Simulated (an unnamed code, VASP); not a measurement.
# TeWSe in two plane-wave programs, part 2 of 3

One calculation is typed for both programs; each brings its own data sets. How far apart do they land? The cell is taken from a series of runs on this material, whose earlier steps may have relaxed, scaled, displaced or heated it; both programs get it as it stands.

VASP 6.6.1 and the unnamed code.

So far: The structure; the unnamed code: zone-centre phonons, PBEsol, pair 1.

### Step 3. VASP: zone-centre phonons, PBEsol, pair 1

Level of this step: PBEsol, no spin polarisation; plane waves and PAW (W, Se, Te) (VASP).

The same cell, functional and mesh now go to VASP, with its own data sets.

Lines of VASP's logs that name or quote its potential files are left out.

The input, INCAR:

```
SYSTEM = TeWSe
PREC = Accurate
ENCUT = 600
EDIFF = 1E-08
NELM = 120
ISMEAR = 0
SIGMA = 0.01
LREAL = .FALSE.
ALGO = Normal
GGA = PS
NBANDS = 15
LASPH = .TRUE.
LORBIT = 11
LWAVE = .FALSE.
LCHARG = .FALSE.
ISIF = 2
LDIPOL = .TRUE.
IDIPOL = 3
DIPOL = 0.5 0.5 0.328
LVHAR = .TRUE.
IBRION = 8
GGA_COMPAT = .FALSE.
EFERMI = MIDGAP
NELMDL = -8
KPAR = 2
```

The input, POSCAR:

```
TeWSe
1.0
    3.4489566389      0.0000000000      0.0000000000
   -1.7244783194      2.9868840658      0.0000000000
    0.0000000000      0.0000000000     30.4000000000
W Se Te
1 1 1
Direct
    0.3333333333      0.6666666667      0.3305501669
    0.6666666667      0.3333333333      0.3829817321
    0.6666666667      0.3333333333      0.2700207326
```

The input, KPOINTS:

```
Automatic mesh
0
Gamma
9 9 1
0 0 0
```

Potentials, in the order of the species: W, Se and Te (PBE family, release 64).

The run is started by

```console
mpirun -np 2 vasp_std
```

Numbers of over 12 decimals in the logs are rounded to 6 here.

Log:

```text
[banner, memory and clock lines left out]
running    2 mpi-ranks, on    1 nodes
 distrk:  each k-point on    1 cores,    2 groups
 distr:  one band on    1 cores,    1 groups

 POSCAR found type information on POSCAR W SeTe
 POSCAR found :  3 types and       3 ions
|                                                                             |
|               ----> ADVICE to this user running VASP <----                  |
|                                                                             |
|     You enforced a specific xc type in the INCAR file but a different       |
|     [... a line on the potential file left out ...]
|     I HOPE YOU KNOW WHAT YOU ARE DOING!                                     |
|                                                                             |

 LDA part: xc-table for (Slater+PW92), standard interpolation
 POSCAR, INCAR and KPOINTS ok, starting setup
 FFT: planning ... GRIDC
 FFT: planning ... GRID_SOFT
 FFT: planning ... GRID
 WAVECAR not read
 entering main loop
       N       E                     dE             d eps       ncg     rms          rms(c)
DAV:   1     0.131961678112E+03    0.13196E+03   -0.58549E+03   360   0.932E+02
DAV:   2    -0.679861331967E+01   -0.13876E+03   -0.12910E+03   616   0.152E+02
DAV:   3    -0.226224030171E+02   -0.15824E+02   -0.15686E+02   514   0.638E+01
[... 3 lines left out ...]
DAV:   7    -0.230351713792E+02   -0.20277E-05   -0.20275E-05   565   0.227E-02
DAV:   8    -0.230351714247E+02   -0.45471E-07   -0.45385E-07   504   0.244E-03    0.207E+01
DAV:   9    -0.222936618314E+02    0.74151E+00   -0.20541E+00   568   0.100E+01    0.867E+00
DAV:  10    -0.221753947188E+02    0.11827E+00   -0.11871E+00   465   0.772E+00    0.459E+00
DAV:  11    -0.220788319012E+02    0.96563E-01   -0.18383E-01   458   0.356E+00    0.930E-01
DAV:  12    -0.220771897019E+02    0.16422E-02   -0.33410E-02   507   0.113E+00    0.401E-01
DAV:  13    -0.220763746966E+02    0.81501E-03   -0.28255E-03   507   0.371E-01    0.234E-01
DAV:  14    -0.220759788081E+02    0.39589E-03   -0.11240E-03   472   0.218E-01    0.740E-02
[...]
DAV:  25    -0.220765517915E+02   -0.30745E-05   -0.90003E-08   436   0.783E-04    0.969E-04
DAV:  26    -0.220765535407E+02   -0.17492E-05   -0.27572E-08   403   0.825E-04    0.404E-04
DAV:  27    -0.220765549507E+02   -0.14101E-05   -0.25089E-08   419   0.498E-04    0.513E-04
DAV:  28    -0.220765552057E+02   -0.25500E-06   -0.82177E-10   404   0.178E-04    0.140E-04
DAV:  29    -0.220765554757E+02   -0.27000E-06   -0.20741E-09   378   0.150E-04    0.116E-04
DAV:  30    -0.220765555276E+02   -0.51908E-07    0.45582E-10   383   0.672E-05    0.327E-05
DAV:  31    -0.220765555658E+02   -0.38122E-07    0.33589E-10   376   0.772E-05    0.170E-05
DAV:  32    -0.220765555738E+02   -0.80399E-08    0.69317E-10   369   0.524E-05
   1 F= -.22076556E+02 E0= -.22076556E+02  d E =0.000000E+00
 Linear response reoptimize wavefunctions to high precision
DAV:   1    -0.220765555762E+02   -0.24430E-08    0.77086E-10   369   0.137E-05
DAV:   2    -0.220765555763E+02   -0.74579E-10    0.79024E-10   383   0.539E-06
 Linear response DOF=           6
 Linear response progress:
  Degree of freedom:   1/  6
       N       E                     dE             d eps       ncg     rms          rms(c)
RMM:   1    -0.117317568737E+00   -0.11732E+00   -0.99706E-02  2115   0.174E+00
RMM:   2    -0.113771962253E+00    0.35456E-02   -0.29905E-03  1885   0.317E-01    0.142E-01
RMM:   3    -0.113366480673E+00    0.40548E-03   -0.21348E-04  1952   0.805E-02    0.843E-02
RMM:   4    -0.113256855002E+00    0.10963E-03   -0.25436E-04  1928   0.974E-02    0.110E-02
RMM:   5    -0.113288664468E+00   -0.31809E-04   -0.42800E-06  2152   0.121E-02    0.418E-03
[...]
RMM:   4    -0.141230945202E+00    0.63039E-03   -0.83476E-04   582   0.127E-01    0.672E-02
RMM:   5    -0.141269568493E+00   -0.38623E-04   -0.17070E-04   601   0.623E-02    0.362E-02
RMM:   6    -0.141366127406E+00   -0.96559E-04   -0.41111E-05   614   0.306E-02    0.234E-02
[... 8 lines left out ...]
RMM:  15    -0.141549368572E+00    0.10532E-05   -0.28908E-08   699   0.413E-04    0.364E-05
RMM:  16    -0.141548443782E+00    0.92479E-06    0.13029E-07   697   0.221E-04    0.249E-05
RMM:  17    -0.141547759774E+00    0.68401E-06    0.13986E-07   684   0.132E-04    0.105E-05
[...]
RMM:   9    -0.729611966505E-01    0.23222E-06    0.19718E-09  2278   0.106E-04    0.257E-05
RMM:  10    -0.729609843857E-01    0.21226E-06    0.27648E-08  2131   0.948E-05    0.553E-06
RMM:  11    -0.729610088471E-01   -0.24461E-07    0.61135E-09  2363   0.734E-05    0.386E-06
RMM:  12    -0.729610141139E-01   -0.52668E-08    0.87293E-09  2245   0.702E-05    0.801E-07
 first order change of Fermi-energy   0.20861E-03
 force on displaced ion       2 direction 1 :  -8.441   0.000   0.000
 Linear response progress:
  Degree of freedom:   4/  6
       N       E                     dE             d eps       ncg     rms          rms(c)
RMM:   1    -0.135454007077E+00   -0.13545E+00    0.74445E-02   976   0.180E+00
RMM:   2    -0.121095718608E+00    0.14358E-01   -0.86314E-03   613   0.544E-01    0.318E-01
RMM:   3    -0.116469337812E+00    0.46264E-02   -0.15347E-02   656   0.418E-01    0.259E-01
[... 8 lines left out ...]
RMM:  12    -0.115832011954E+00   -0.34946E-05   -0.33071E-07   668   0.842E-04    0.201E-04
RMM:  13    -0.115834351237E+00   -0.23393E-05   -0.73199E-07   661   0.126E-03    0.126E-04
RMM:  14    -0.115833231968E+00    0.11193E-05    0.46912E-08   674   0.366E-04    0.858E-05
[...]
RMM:  19    -0.115829667073E+00    0.20153E-06   -0.32350E-08   665   0.836E-05    0.313E-06
RMM:  20    -0.115829701914E+00   -0.34840E-07   -0.73732E-09   617   0.735E-05    0.145E-06
RMM:  21    -0.115829761016E+00   -0.59102E-07   -0.39868E-08   621   0.715E-05    0.135E-06
RMM:  22    -0.115829811855E+00   -0.50840E-07   -0.41972E-08   577   0.697E-05    0.793E-07
RMM:  23    -0.115829905355E+00   -0.93500E-07   -0.23830E-08   625   0.702E-05    0.103E-06
RMM:  24    -0.115829918555E+00   -0.13200E-07   -0.42928E-08   502   0.690E-05    0.675E-07
RMM:  25    -0.115829948669E+00   -0.30113E-07   -0.38188E-08   572   0.693E-05    0.220E-07
RMM:  26    -0.115829954482E+00   -0.58135E-08   -0.40348E-08   529   0.691E-05    0.227E-07
 first order change of Fermi-energy   0.10573E+01
 force on displaced ion       2 direction 3 :  -0.000  -0.000 -16.382
 Linear response progress:
  Degree of freedom:   5/  6
       N       E                     dE             d eps       ncg     rms          rms(c)
RMM:   1    -0.370264948488E-01   -0.37026E-01    0.15314E-02  2906   0.987E-01
RMM:   2    -0.364689227798E-01    0.55757E-03   -0.13320E-03  2021   0.249E-01    0.720E-02
RMM:   3    -0.364719941040E-01   -0.30713E-05   -0.73299E-05  2013   0.492E-02    0.433E-02
RMM:   4    -0.364760926444E-01   -0.40985E-05   -0.15864E-05  2096   0.214E-02    0.126E-02
RMM:   5    -0.364746561640E-01    0.14365E-05   -0.19941E-06  2209   0.619E-03    0.290E-03
RMM:   6    -0.364621834376E-01    0.12473E-04   -0.33350E-07  2088   0.286E-03    0.596E-04
RMM:   7    -0.364622120406E-01   -0.28603E-07    0.33846E-09  2251   0.447E-04    0.526E-04
RMM:   8    -0.364621944310E-01    0.17610E-07   -0.10422E-08  2226   0.184E-04    0.798E-05
RMM:   9    -0.364620605775E-01    0.13385E-06    0.32640E-08  2278   0.620E-05    0.206E-05
RMM:  10    -0.364620158747E-01    0.44703E-07   -0.24865E-08  2257   0.373E-05    0.775E-06
RMM:  11    -0.364620049204E-01    0.10954E-07    0.16587E-08  2268   0.304E-05    0.413E-06
RMM:  12    -0.364620032325E-01    0.16878E-08   -0.28929E-08  2022   0.286E-05    0.211E-06
 first order change of Fermi-energy   0.31253E-04
 force on displaced ion       3 direction 1 :  -7.279  -0.001  -0.001
 Linear response progress:
  Degree of freedom:   6/  6
       N       E                     dE             d eps       ncg     rms          rms(c)
RMM:   1    -0.101821051305E+00   -0.10182E+00    0.30883E-02   998   0.149E+00
RMM:   2    -0.858998084733E-01    0.15921E-01   -0.85848E-03   620   0.535E-01    0.282E-01
RMM:   3    -0.812312388515E-01    0.46686E-02   -0.15293E-02   657   0.398E-01    0.199E-01
[... 8 lines left out ...]
RMM:  12    -0.807395079479E-01   -0.10954E-04   -0.16975E-06   679   0.217E-03    0.405E-04
RMM:  13    -0.807422962172E-01   -0.27883E-05   -0.11354E-06   658   0.547E-04    0.222E-04
RMM:  14    -0.807428578071E-01   -0.56159E-06   -0.13015E-06   687   0.876E-04    0.117E-04
[...]
RMM:  20    -0.807378821098E-01    0.60727E-07   -0.11456E-07   648   0.362E-05    0.626E-06
RMM:  21    -0.807379434702E-01   -0.61360E-07   -0.12761E-07   617   0.290E-05    0.383E-06
RMM:  22    -0.807380158010E-01   -0.72331E-07   -0.87453E-08   603   0.275E-05    0.276E-06
RMM:  23    -0.807380977696E-01   -0.81969E-07   -0.48274E-08   616   0.274E-05    0.115E-06
RMM:  24    -0.807381291841E-01   -0.31415E-07   -0.48618E-08   514   0.261E-05    0.861E-07
RMM:  25    -0.807381704810E-01   -0.41297E-07   -0.42464E-08   604   0.263E-05    0.312E-07
RMM:  26    -0.807381812713E-01   -0.10790E-07   -0.47532E-08   522   0.258E-05    0.280E-07
RMM:  27    -0.807381856731E-01   -0.44018E-08   -0.46364E-08   485   0.257E-05    0.279E-07
 first order change of Fermi-energy  -0.16421E+01
 force on displaced ion       3 direction 3 :   0.000  -0.000 -15.479
 Linear response finished
```

OUTCAR, selected parts (step 3):

```text
ion  position               nearest neighbor table
   1  0.333  0.667  0.331-   2 2.55   2 2.55   2 2.55   3 2.71   3 2.71   3 2.71
   2  0.667  0.333  0.383-   1 2.55   1 2.55   1 2.55
   3  0.667  0.333  0.270-   1 2.71   1 2.71   1 2.71

  LATTYP: Found a hexagonal cell.
 ALAT       =     3.4489566389
 C/A-ratio  =     8.8142598423

 Subroutine GETGRP returns: Found  6 space group operations
 (whereof  6 operations were pure point group operations)

The static configuration has the point symmetry C_3v.

 Found     12 irreducible k-points:

   k-points           NKPTS =     12   k-points in BZ     NKDIM =     12   number of bands    NBANDS=     15

   dimension x,y,z NGX =    28 NGY =   28 NGZ =  250
   dimension x,y,z NGXF=    56 NGYF=   56 NGZF=  500

   ENCUT  =  600.0 eV  44.10 Ry    6.64 a.u.   6.89  6.89 60.72*2*pi/ulx,y,z

   NELECT =      18.0000    total number of electrons

 k-points in reciprocal lattice and weights: Automatic mesh
   0.00000000  0.00000000  0.00000000       0.012
   0.11111111  0.00000000  0.00000000       0.074
   0.22222222  0.00000000  0.00000000       0.074
   0.33333333  0.00000000  0.00000000       0.074
   0.44444444  0.00000000  0.00000000       0.074
   0.11111111  0.11111111  0.00000000       0.074
   0.22222222  0.11111111  0.00000000       0.148
   0.33333333  0.11111111  0.00000000       0.148
   0.44444444  0.11111111  0.00000000       0.074
   0.22222222  0.22222222  0.00000000       0.074
   0.33333333  0.22222222  0.00000000       0.148
   0.33333333  0.33333333  0.00000000       0.025

 dipolmoment           0.000000      0.000000      0.037285 electrons x Angstroem

 average (electrostatic) potential at core
       1 -47.9564       2 -60.5816       3 -96.6129

  Total       -1.6821547     -1.6821547     -0.1335792     -0.0000000      0.0000000      0.0000000
  in kB       -8.6059105     -8.6059105     -0.6833915     -0.0000000      0.0000000      0.0000000
  external PRESSURE =      -5.9650708 kB  Pullay stress =       0.0000000 kB

  energy-cutoff  :      600.00
  volume of cell :      313.17
      direct lattice vectors                 reciprocal lattice vectors
     3.448956639  0.000000000  0.000000000     0.289942758  0.167398529  0.000000000
    -1.724478319  2.986884066  0.000000000     0.000000000  0.334797059  0.000000000
     0.000000000  0.000000000 30.400000000     0.000000000  0.000000000  0.032894737

 POSITION                                       TOTAL-FORCE (eV/Angst)
 -----------------------------------------------------------------------------------
     -0.00000      1.99126     10.04873        -0.000000      0.000000     -0.013472
      1.72448      0.99563     11.64264        -0.000000     -0.000000     -0.030288
      1.72448      0.99563      8.20863         0.000000      0.000000      0.043760
 -----------------------------------------------------------------------------------
    total drift:                               -0.000000      0.000000     -0.000308

 Eigenvectors and eigenvalues of the dynamical matrix
 ----------------------------------------------------

   1 f  =    8.577502 THz    53.894035 2PiTHz  286.114670 cm-1    35.473682 meV
             X         Y         Z           dx          dy          dz
     -0.000000  1.991256 10.048725    -0.000000   -0.000000   -0.608782
      1.724478  0.995628 11.642645     0.000000    0.000000    0.744221
      1.724478  0.995628  8.208630     0.000000    0.000000    0.274809

   2 f  =    6.667026 THz    41.890161 2PiTHz  222.388058 cm-1    27.572593 meV
             X         Y         Z           dx          dy          dz
     -0.000000  1.991256 10.048725     0.610907    0.301137   -0.000000
      1.724478  0.995628 11.642645    -0.603699   -0.297584   -0.000000
      1.724478  0.995628  8.208630    -0.258564   -0.127455    0.000000

   3 f  =    6.667026 THz    41.890161 2PiTHz  222.388058 cm-1    27.572593 meV
             X         Y         Z           dx          dy          dz
     -0.000000  1.991256 10.048725     0.301137   -0.610907   -0.000000
      1.724478  0.995628 11.642645    -0.297584    0.603699   -0.000000
      1.724478  0.995628  8.208630    -0.127455    0.258564    0.000000

   4 f  =    6.081553 THz    38.211524 2PiTHz  202.858771 cm-1    25.151271 meV
             X         Y         Z           dx          dy          dz
     -0.000000  1.991256 10.048725     0.000000    0.000000    0.271580
      1.724478  0.995628 11.642645    -0.000000   -0.000000    0.520966
      1.724478  0.995628  8.208630     0.000000    0.000000   -0.809221

   5 f  =    4.167706 THz    26.186466 2PiTHz  139.019694 cm-1    17.236238 meV
             X         Y         Z           dx          dy          dz
     -0.000000  1.991256 10.048725     0.228931    0.112849   -0.000000
      1.724478  0.995628 11.642645     0.526741    0.259650    0.000000
      1.724478  0.995628  8.208630    -0.688948   -0.339607   -0.000000

   6 f  =    4.167706 THz    26.186466 2PiTHz  139.019694 cm-1    17.236238 meV
             X         Y         Z           dx          dy          dz
     -0.000000  1.991256 10.048725     0.112849   -0.228931   -0.000000
      1.724478  0.995628 11.642645     0.259650   -0.526741    0.000000
      1.724478  0.995628  8.208630    -0.339607    0.688948   -0.000000

   7 f/i=    0.000875 THz     0.005496 2PiTHz    0.029176 cm-1     0.003617 meV
             X         Y         Z           dx          dy          dz
     -0.000000  1.991256 10.048725     0.188173   -0.659966    0.000000
      1.724478  0.995628 11.642645     0.123272   -0.432344    0.000000
      1.724478  0.995628  8.208630     0.156777   -0.549854    0.000000

   8 f/i=    0.000875 THz     0.005496 2PiTHz    0.029176 cm-1     0.003617 meV
             X         Y         Z           dx          dy          dz
     -0.000000  1.991256 10.048725     0.659966    0.188173    0.000000
      1.724478  0.995628 11.642645     0.432344    0.123272    0.000000
      1.724478  0.995628  8.208630     0.549854    0.156777    0.000000

   9 f/i=    0.686887 THz     4.315841 2PiTHz   22.912099 cm-1     2.840737 meV
             X         Y         Z           dx          dy          dz
     -0.000000  1.991256 10.048725     0.000000   -0.000000   -0.745405
      1.724478  0.995628 11.642645     0.000000   -0.000000   -0.418007
      1.724478  0.995628  8.208630     0.000000   -0.000000   -0.519270

 ELASTIC MODULI CONTR FROM IONIC RELAXATION (kBar)
 Direction    XX          YY          ZZ          XY          YZ          ZX
 --------------------------------------------------------------------------------
 XX         -87.4660    -58.8744   -189.1658     -0.0000      2.2297      0.0000
 YY         -58.8744    -87.4660   -189.1658     -0.0000     -2.2297     -0.0000
 ZZ        -189.1658   -189.1658   -489.1374     -0.0000      0.0000      0.0000
 XY          -0.0000     -0.0000     -0.0000    -14.2958     -0.0000      2.5987
 YZ           2.2297     -2.2297      0.0000     -0.0000   -229.5102     -0.0000
 ZX           0.0000     -0.0000      0.0000      2.5987     -0.0000   -195.5598
 --------------------------------------------------------------------------------

 vacuum level on the upper side and lower side of the slab         2.724         2.069
```

This run has no spin polarisation, so a moment on W, if there is one, isn't seen. The gap is read on the k-mesh alone, so it is an upper bound where the band edges lie off the mesh. Energies printed during the response cycles are not total energies of the cell. The PAW data sets were made with PBE, which is usual practice but a small mismatch for other functionals. The data set W keeps the semicore shell frozen, which is cheaper and a little less accurate.

### Step 4. Side by side

Known differences besides the potentials themselves: fixed occupations in the unnamed code, narrow Gaussian smearing in VASP; the unnamed code cuts the interaction across the vacuum, VASP repeats the sheet with a dipole correction (LDIPOL); the data sets hold 46 valence electrons in the unnamed code (on its PAW soft_1 files) and 18 in VASP; the cutoff is 420 eV in the unnamed code and 600 eV in VASP; the unnamed code makes its cores anew for this functional, VASP keeps those of its PBE data sets. Total energies have different zeros and are not compared.

Both answers:

```tsv
quantity	unnamed code	VASP	difference
frequency 1 of the sorted lists (cm⁻¹)	0.0	-22.9	+22.9
```

That frequency is where the two lists differ most. Here are all the zone-centre modes by rising frequency (cm⁻¹; imaginary ones negative). Three are rigid translations and should lie at zero:

```tsv
program	modes
unnamed code	0.0, 0.0, 0.0, 139.1, 139.1, 202.3, 222.2, 222.2, 277.4
VASP	-22.9, 0.0, 0.0, 139.0, 139.0, 202.9, 222.4, 222.4, 286.1
```

Not compared: the zone-centre modes one by one (VASP has an acoustic mode far from zero). Where the cell holds vacuum, a pressure given here is an average over it and none of the material.

### Step 5. What the set-up changes

Further runs change the set-up of one program: the unnamed code's method, potentials or start, or VASP's data sets, cutoff or form of LDA. The table gives that difference for each run.

```tsv
run	frequency 1 of the sorted lists (cm⁻¹)
as above	23
VASP with the data sets W_sv, Se and Te_sv_GW	274
```

### A fault in the set-up: the dipole correction in a response run

The input of VASP's phonon run in step 3 combines linear response (IBRION = 8) with the dipole correction (LDIPOL). VASP doesn't warn of that, but in this version the combination can spoil the modes that move atoms along the normal. The modes show it: a free slab can be moved in any direction at no cost, so three of them must be zero, yet only two lie within 10 cm⁻¹ of zero.

The rerun leaves the dipole correction out. Changes to INCAR:

```diff
-LDIPOL = .TRUE.
-IDIPOL = 3
-DIPOL = 0.5 0.5 0.328
-LVHAR = .TRUE.
-KPAR = 2
+KPAR = 4
```

KPAR shares the k points among the ranks. Before and after:

| run | LDIPOL |
| --- | --- |
| first run | on |
| rerun | off |
| finite displacements | on |

The modes in cm⁻¹, with imaginary ones negative and each column sorted, so that a row need not be the same vibration throughout:

| no. | first run | rerun | finite displacements | unnamed code, unchanged |
| --- | --- | --- | --- | --- |
| 1 | -22.9 | 0.0 | 0.0 | 0.0 |
| 2 | 0.0 | 0.0 | 0.0 | 0.0 |
| 3 | 0.0 | 0.0 | 0.0 | 0.0 |
| 4 | 139.0 | 139.0 | 139.0 | 139.1 |
| 5 | 139.0 | 139.0 | 139.0 | 139.1 |
| 6 | 202.9 | 203.5 | 203.4 | 202.3 |
| 7 | 222.4 | 222.4 | 222.4 | 222.2 |
| 8 | 222.4 | 222.4 | 222.4 | 222.2 |
| 9 | 286.1 | 277.9 | 277.9 | 277.4 |

Finite displacements (IBRION = 6) are an independent check, and do work with the dipole correction. Row by row, the rerun and that check differ by at most 0.1 cm⁻¹. The first run was on 2 MPI ranks of Intel Xeon 6975P-C (Granite Rapids), shared host. The new runs used another build of VASP 6.6.1, on 4 MPI ranks of AMD EPYC (Zen 3) in a virtual machine, shared host.

The same test was made on these other runs of the study (modes are numbered from the lowest):

| run | quantity | first | rerun |
| --- | --- | --- | --- |
| PBEsol phonon run, W_sv + Se + Te_sv_GW | mode 1 (cm⁻¹) | -273.7 | -1.8 |
|  | mode 9 (cm⁻¹) | 467.9 | 278.2 |

The run with the data sets W_sv, Se and Te_sv_GW had the dipole correction on too, so the difference in frequency given for it above doesn't measure what the data sets change. Row by row, its rerun and the unnamed code differ by at most 3.0 cm⁻¹.

Row by row, the first run and the rerun differ most at no. 1 (-22.9 against 0.0 cm⁻¹) and no. 9 (286.1 against 277.9 cm⁻¹). Row by row, the rerun and the unnamed code differ by at most 1.2 cm⁻¹. These values supersede the first ones. Other numbers and conclusions that rest on the first run may be off too.

(Part 2 of 3 ends here.)

[Lines on the potential files, build, host, timing and source positions are cut from VASP's logs without a mark.]

[Logs are printed without paths, hosts, clocks, repeated set-up lines and the standing remarks that a program may print on its own settings, such as how far it seeks lower states.]

[Hosts, paths, dates, database ids (printed as entryN), source tags and the programs' standing remarks are cut or masked in the printed files.]

[VASP runs that did not converge can be left out without a line of their own.]
